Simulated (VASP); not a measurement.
# MoSe2: excitons from the Bethe-Salpeter equation, part 4 of 4

Aim: the optical spectrum of MoSe2 with the electron-hole interaction. The cell has space group P6_3/mmc. The start is a cell from a database of measured crystal structures.

VASP 6.6.1, plane waves and PAW; the level of theory is named at each step.

So far, lowest excitation (eV): step 6 (BSE, Tamm-Dancoff) 1.71.

The database entry behind the starting cell has ideal inner coordinates that were not refined, so it need not match the best structure at ambient conditions.

### Step 7. Without the electron-hole attraction

This step: BSE on G0W0 on LDA, without the electron-hole attraction, no spin polarisation; plane waves and PAW (Mo_sv_GW, Se_GW) (VASP 6.6.1).

LADDER = .FALSE. removes the attraction and keeps the local fields, which shows what the attraction does.

INCAR

```
SYSTEM = MoSe2
PREC = Accurate
ENCUT = 370
ISMEAR = 0
SIGMA = 0.01
LREAL = .FALSE.
GGA = CA
NBANDS = 280
LASPH = .TRUE.
ALGO = BSE
NBANDSO = 5
NBANDSV = 4
OMEGAMAX = 25
NEDOS = 1000
CSHIFT = 0.1
PRECFOCK = Fast
LWAVE = .FALSE.
LCHARG = .FALSE.
ENCUTGW = 100
ANTIRES = 0
LADDER = .FALSE.
```

POSCAR

```
MoSe2
1.0
    3.2880000000      0.0000000000      0.0000000000
   -1.6440000000      2.8474915276      0.0000000000
    0.0000000000      0.0000000000     12.9000000000
Mo Se
2 4
Direct
    0.6666666667      0.3333333333      0.7500000000
    0.3333333333      0.6666666667      0.2500000000
    0.6666666667      0.3333333333      0.3779812664
    0.3333333333      0.6666666667      0.8779812664
    0.6666666667      0.3333333333      0.1220187336
    0.3333333333      0.6666666667      0.6220187336
```

KPOINTS

```
Automatic mesh
0
Gamma
6 6 2
0 0 0
```

PAW data sets: Mo_sv_GW and Se_GW (LDA family, release 64).

The run is started by

```
mpirun -np 8 vasp_std
```

Output:

```text
[banner, memory and clock lines left out]
 LDA part: xc-table for (Slater(with rela. corr.)+CA(PZ))
 , standard interpolation
 found WAVECAR, reading the header
 POSCAR, INCAR and KPOINTS ok, starting setup
 FFT: planning ... GRIDC
 FFT: planning ... GRID_SOFT
 FFT: planning ... GRID
 reading WAVECAR
 the WAVECAR file was read successfully
 initial charge from wavefunction
 available memory per node:     30.55 GB, setting MAXMEM to     31284

 Doing            0  frequencies on each core in blocks of            0
 parallelization over k-points
 Using distributed matrix
 Using distributed eigensolver
 allocating two-electron 4 orbital integral table    5    4    5    4
 BSE setting up matrix
 available memory per node:     30.44 GB, setting MAXMEM to     31168
 Calculate matrix elements of the BSE Hamiltonian:
 Workload is divided into blocks of two-electron 4 orbital integrals computed in
  parallel.
 Each block/integral has dimensions  of (   5,   4,   5,   4) orbitals
 Total number of blocks/integrals:                 2628
 Number of spins:                                     1
 Number of kpoints:                                  72
 Spin channel:                                        1
  Number of blocks of unoccupied bands:               1
  Number of blocks of occupied bands:                 1
 Number of rows/columns of blocks:                   72

                                                        Time (sec)
               Integrals                 Ranks       Real         CPU
  [         1 -        576/      2628]     8         0.52        0.00
  [       577 -       1152/      2628]     8         1.05        0.00
  [      1153 -       1728/      2628]     8         1.57        0.00
  [      1729 -       2304/      2628]     8         2.09        0.00
  [      2305 -       2592/      2628]     8         2.35        0.00
  [      2593 -       2628/      2628]     8         2.42        0.00

[... 7 parts as in an earlier step ...]
```

The job ended after 4.6 s (8 MPI ranks of Intel Xeon 6975P-C (Granite Rapids), shared host; peak memory 2.3 GiB; 31 s of CPU time).

From OUTCAR (step 7):

```text
   NELECT =      52.0000    total number of electrons

 E-fermi :   7.2810

[... 9 parts as in an earlier step ...]

[... 1 further part left out ...]
```

This step gave:

* lowest excitation: 1.901 eV

The imaginary dielectric function has structure finer than the step of the table below, so its rows give means over 1 eV, whole bins alone (the curve runs from 0 to 25 eV). Peaks (eV: height): xx 2.1: 9.56, 2.9: 15.4, 3.8: 26.6; yy 2.1: 9.56, 2.9: 15.4, 3.8: 26.5; zz 2.9: 8.57, 3.2: 8.23, 3.5: 5.29, 3.9: 6.12, 4.6: 4.60, 5.2: 4.37, 5.8: 5.42.

From 5 filled and 4 empty bands alone, without any pair above OMEGAMAX = 25 eV, so strength is missing wherever others contribute; lines are broadened by CSHIFT, which also makes the tail under the first line. Imaginary dielectric function against photon energy; means over each step:

| photon energy (eV) | xx | yy | zz |
| --- | --- | --- | --- |
| 1 | 0.290 | 0.290 | 0.0558 |
| 2 | 4.91 | 4.91 | 0.542 |
| 3 | 12.1 | 12.1 | 5.11 |
| 4 | 16.6 | 16.6 | 3.77 |
| 5 | 5.56 | 5.56 | 3.34 |
| 6 | 1.50 | 1.40 | 2.50 |
| 7 | 0.175 | 0.164 | 0.139 |
| 8 | 0.0741 | 0.0727 | 0.0443 |
| 9 | 0.0433 | 0.0427 | 0.0230 |
| 10 | 0.0282 | 0.0280 | 0.0142 |
| 11 | 0.0197 | 0.0195 | 0.00951 |
| 12 | 0.0144 | 0.0143 | 0.00679 |
| 13 | 0.0109 | 0.0108 | 0.00505 |
| 14 | 0.00846 | 0.00840 | 0.00386 |
| 15 | 0.00672 | 0.00666 | 0.00304 |
| 16 | 0.00543 | 0.00539 | 0.00245 |
| 17 | 0.00446 | 0.00442 | 0.00200 |
| 18 | 0.00371 | 0.00368 | 0.00165 |
| 19 | 0.00312 | 0.00309 | 0.00138 |
| 20 | 0.00265 | 0.00263 | 0.00116 |
| 21 | 0.00227 | 0.00225 | 1.0e-3 |
| 22 | 0.00196 | 0.00195 | 8.6e-4 |

The lowest excitation lies at 1.901 eV, +192 meV against the Tamm-Dancoff singlet. Peak heights aren't converged with the mesh, least of all at the onset.

### Step 8. Triplet excitons

This step: BSE on G0W0 on LDA, triplet excitons, no spin polarisation; plane waves and PAW (Mo_sv_GW, Se_GW) (VASP 6.6.1).

Without the local-field term (LHARTREE = .FALSE.), which is the exchange between electron and hole, the same equation gives the triplet excitons, which light can't excite.

Edit INCAR of step 7 so:

```diff
@@ -20,2 +20,2 @@
 ANTIRES = 0
-LADDER = .FALSE.
+LHARTREE = .FALSE.
```

POSCAR is that of step 7.

KPOINTS is that of step 7.

The run is started by

```
mpirun -np 8 vasp_std
```

Output:

```text
[banner, memory and clock lines left out]
 LDA part: xc-table for (Slater(with rela. corr.)+CA(PZ))
 , standard interpolation
 found WAVECAR, reading the header
 POSCAR, INCAR and KPOINTS ok, starting setup
 FFT: planning ... GRIDC
 FFT: planning ... GRID_SOFT
 FFT: planning ... GRID
 reading WAVECAR
 the WAVECAR file was read successfully
 initial charge from wavefunction
 available memory per node:     30.41 GB, setting MAXMEM to     31141

 Doing            0  frequencies on each core in blocks of            0
 Found all WFULLXXXX.tmp files
 reading now WFULL0001.tmp
 reading now WFULL0002.tmp
 reading now WFULL0003.tmp
 reading now WFULL0004.tmp
 reading now WFULL0005.tmp
 reading now WFULL0006.tmp
 reading now WFULL0007.tmp
 reading now WFULL0008.tmp
 reading now WFULL0009.tmp
 reading now WFULL0010.tmp
 reading now WFULL0011.tmp
 reading now WFULL0012.tmp
 reading now WFULL0013.tmp
 reading now WFULL0014.tmp
 parallelization over k-points
 Using distributed matrix
 Using distributed eigensolver
 allocating two-electron 4 orbital integral table    5    4    5    4
 BSE setting up matrix
 available memory per node:     30.20 GB, setting MAXMEM to     30919
 Calculate matrix elements of the BSE Hamiltonian:
 Workload is divided into blocks of two-electron 4 orbital integrals computed in
  parallel.
 Each block/integral has dimensions  of (   5,   4,   5,   4) orbitals
 Total number of blocks/integrals:                 2628
 Number of spins:                                     1
 Number of kpoints:                                  72
 Spin channel:                                        1
  Number of blocks of unoccupied bands:               1
  Number of blocks of occupied bands:                 1
 Number of rows/columns of blocks:                   72

                                                        Time (sec)
               Integrals                 Ranks       Real         CPU
  [         1 -        576/      2628]     8         0.52        0.00
  [       577 -       1152/      2628]     8         1.06        0.00
  [      1153 -       1728/      2628]     8         1.60        0.00
  [      1729 -       2304/      2628]     8         2.15        0.00
  [      2305 -       2592/      2628]     8         2.41        0.00
  [      2593 -       2628/      2628]     8         2.48        0.00

[... 7 parts as in an earlier step ...]
```

Run time: 4.6 s. Hardware: 8 MPI ranks; peak memory 3 GiB.

OUTCAR, selected parts (step 8):

```text
   NELECT =      52.0000    total number of electrons

 E-fermi :   7.2810

[... 9 parts as in an earlier step ...]

[... 1 further part left out ...]
```

This step gave:

```
lowest excitation : 1.679 eV
```

The lowest excitation lies at 1.679 eV, -30 meV against the Tamm-Dancoff singlet.

### Step 9. Summary

This step: BSE on G0W0 on LDA; plane waves and PAW (VASP 6.6.1).

This step runs nothing: it gathers the runs above.

Cost is wall time times ranks on a shared host, for this step alone, without the steps before it. Excitations by level:

| level | first excitation (eV) | cost (core minutes) |
| --- | --- | --- |
| BSE, Tamm-Dancoff | 1.709 | 0.93 |
| without the electron-hole attraction | 1.901 | 0.61 |
| triplet excitons | 1.679 | 0.61 |

### Step 10. Results

```
BSE, Tamm-Dancoff                    : lowest vertical excitation 1.709 eV; direct gap 1.895 eV
without the electron-hole attraction : lowest vertical excitation 1.901 eV; direct gap 1.895 eV
triplet excitons                     : lowest vertical excitation 1.679 eV, dark by spin; direct gap 1.895 eV
```

In words: The Bethe-Salpeter equation puts the lowest vertical singlet excitation at 1.709 eV, 0.19 eV below the direct gap of 1.895 eV; the states within 10 meV of it carry 100 % of the strength of the strongest such group among the lowest 40 states. The attraction moves the centre of weight of eps2 xx over the computed range by -0.43 eV against the run without the attraction, a shift that holds the same mesh error. The lowest triplet lies 30 meV below the lowest singlet. The binding energy was not obtained: in a well-screened crystal the exciton spreads over many cells, and on this mesh its distance from the gap is set by the mesh and is far too large. On such a mesh the heights of single peaks aren't converged either. Bands, response cutoff and mesh of the GW step weren't tested in this session. Only vertical pairs enter; the least gap on the mesh is indirect, 1.205 eV, and its phonon-assisted absorption is absent. Only the bands set by NBANDSO and NBANDSV form pairs, and any pair above OMEGAMAX = 25 eV is dropped, so the spectrum is that of this window; the window can cut degenerate bands, and the ratio of directions in the curves is that of the window, not of the crystal. VASP warned in the GW step that its automatic frequency mesh may not suit quasiparticle energies. Spin-orbit coupling is left out; with Mo and Se in the cell it can split or shift band edges, by an amount that depends on which atoms form them and isn't tested here. Not tabulated here, as repeats of values shown or as unfit to read for their mesh, reference level or band range: gaps (relaxation); eps2 curves (empty bands); eps1 curves and static values (BSE, empty bands, without the electron-hole attraction); exciton binding energies (BSE, triplet excitons); line lists of runs without attraction (without the electron-hole attraction).

### Correction: the frequency grid was too coarse

The run discussed here is shown in an earlier part, not in this one.

One thing was left open. The log of the G0W0 run says:

```text
 -----------------------------------------------------------------------------
|                                                                             |
|           W    W    AA    RRRRR   N    N  II  N    N   GGGG   !!!           |
|           W    W   A  A   R    R  NN   N  II  NN   N  G    G  !!!           |
|           W    W  A    A  R    R  N N  N  II  N N  N  G       !!!           |
|           W WW W  AAAAAA  RRRRR   N  N N  II  N  N N  G  GGG   !            |
|           WW  WW  A    A  R   R   N   NN  II  N   NN  G    G                |
|           W    W  A    A  R    R  N    N  II  N    N   GGGG   !!!           |
|                                                                             |
|     Automatic setting of frequency mesh for GW failed. Frequency mesh       |
|     properly not suitable for determining QP energies. Consider             |
|     increasing number of kpoints.                                           |
|                                                                             |
 -----------------------------------------------------------------------------
```

With NOMEGA = 48 and the range left to VASP, the grid reaches 377 eV, and near 10 eV its points lie 0.78 eV apart. Its first step, 0.92 eV, is too large beside a starting gap of 0.80 eV. The warning suggests more k points, but the grid itself can be refined on the same mesh. A coarse grid also brings a wide broadening, because the default CSHIFT goes as OMEGAMAX/NOMEGA, and that shifts the quasiparticle levels.

The rerun takes more frequencies, sets the end of the grid's dense part (OMEGAMAX), and fixes CSHIFT so that grid and broadening can be tested one at a time. After a fresh ground state and empty bands, the GW step runs with these changes:

```diff
-NOMEGA = 48
+NOMEGA = 384
+MAXMEM = 1400
+OMEGAMAX = 30
+CSHIFT = 0.2
```

MAXMEM only caps each rank's memory. Started by `mpirun -np 14 vasp_std`, it gives these band edges in OUTCAR:

```text
 k-point   1 :       0.0000    0.0000    0.0000
  band No.  KS-energies  QP-energies   sigma(KS)   V_xc(KS)     V^pw_x(r,r')   Z            occupation Imag(sigma)
    ...
     26       6.4088       6.7095     -15.6874     -16.0951     -16.3319       0.7377       2.0000       0.0204
    ...
 k-point   5 :       0.1667    0.1667    0.0000
  band No.  KS-energies  QP-energies   sigma(KS)   V_xc(KS)     V^pw_x(r,r')   Z            occupation Imag(sigma)
    ...
     27       7.2060       7.7878     -13.9321     -14.7103     -10.4765       0.7477       0.0000      -0.0350
```

All runs of the test:

| run | NOMEGA | OMEGAMAX (eV) | CSHIFT (eV) | spacing near 10 eV (eV) | grid warning | gap (eV) | wall time |
| --- | --- | --- | --- | --- | --- | --- | --- |
| first run | 48 | default | default | 0.78 | yes | 1.205 | 7.1 min |
| the same again | 48 | default | default | 0.78 | yes | 1.205 | 12 min |
| test | 192 | 30 | 0.4 | 0.31 | no | 1.090 | 12 min |
| test | 192 | 30 | 0.2 | 0.31 | no | 1.078 | 9.8 min |
| rerun | 384 | 30 | 0.2 | 0.15 | no | 1.078 | 8.4 min |

Doubling the grid from 192 to 384 points moves the gap by under 1 meV, and the warning is gone. Halving the broadening from 0.4 to 0.2 eV moves it by 12 meV. That leaves about 0.02 eV of doubt from the frequency integration. The first run was on 8 MPI ranks of Intel Xeon 6975P-C (Granite Rapids), shared host. The new runs used another build of VASP 6.6.1, on 14 MPI ranks of AMD EPYC (Zen 4) in a virtual machine, shared host.

The Bethe-Salpeter steps read the quasiparticle levels and the screening, so they were run again on the new ones:

| step | lowest excitation, first (eV) | rerun (eV) | below the direct gap, first (eV) | below it, rerun (eV) | wall time |
| --- | --- | --- | --- | --- | --- |
| BSE, Tamm-Dancoff | 1.709 | 1.611 | 0.186 | 0.158 | 7 s → 9.2 s |
| without the electron-hole attraction | 1.901 | 1.775 | -0.006 | -0.006 | 4.6 s → 5.8 s |
| triplet excitons | 1.679 | 1.583 | 0.216 | 0.187 | 4.6 s → 5.8 s |

The quasiparticle gap on this mesh is 1.08 eV, not 1.20 eV: the first grid put it 0.13 eV (12 %) too high. The smallest direct gap goes from 1.89 to 1.77 eV. Any other number above that rests on the quasiparticle levels is still that of the coarse grid. Convergence in the bands, the response cutoff and the k mesh is a separate matter, which this test doesn't settle.

[Lines on the potential files, build, host, timing and source positions are cut from VASP's logs without a mark.]

[Logs are printed without paths, hosts, clocks, repeated set-up lines and the standing remarks that a program may print on its own settings, such as how far it seeks lower states.]

[Hosts, paths, dates, database ids (printed as entryN), source tags and the programs' standing remarks are cut or masked in the printed files.]

[Pressures printed for these runs are not shown converged in the cutoff: they can be off by several GPa and have the wrong sign.]

[In band tables of VASP the shares of atoms and orbitals are scaled to a sum of 1 inside the atoms' spheres.]
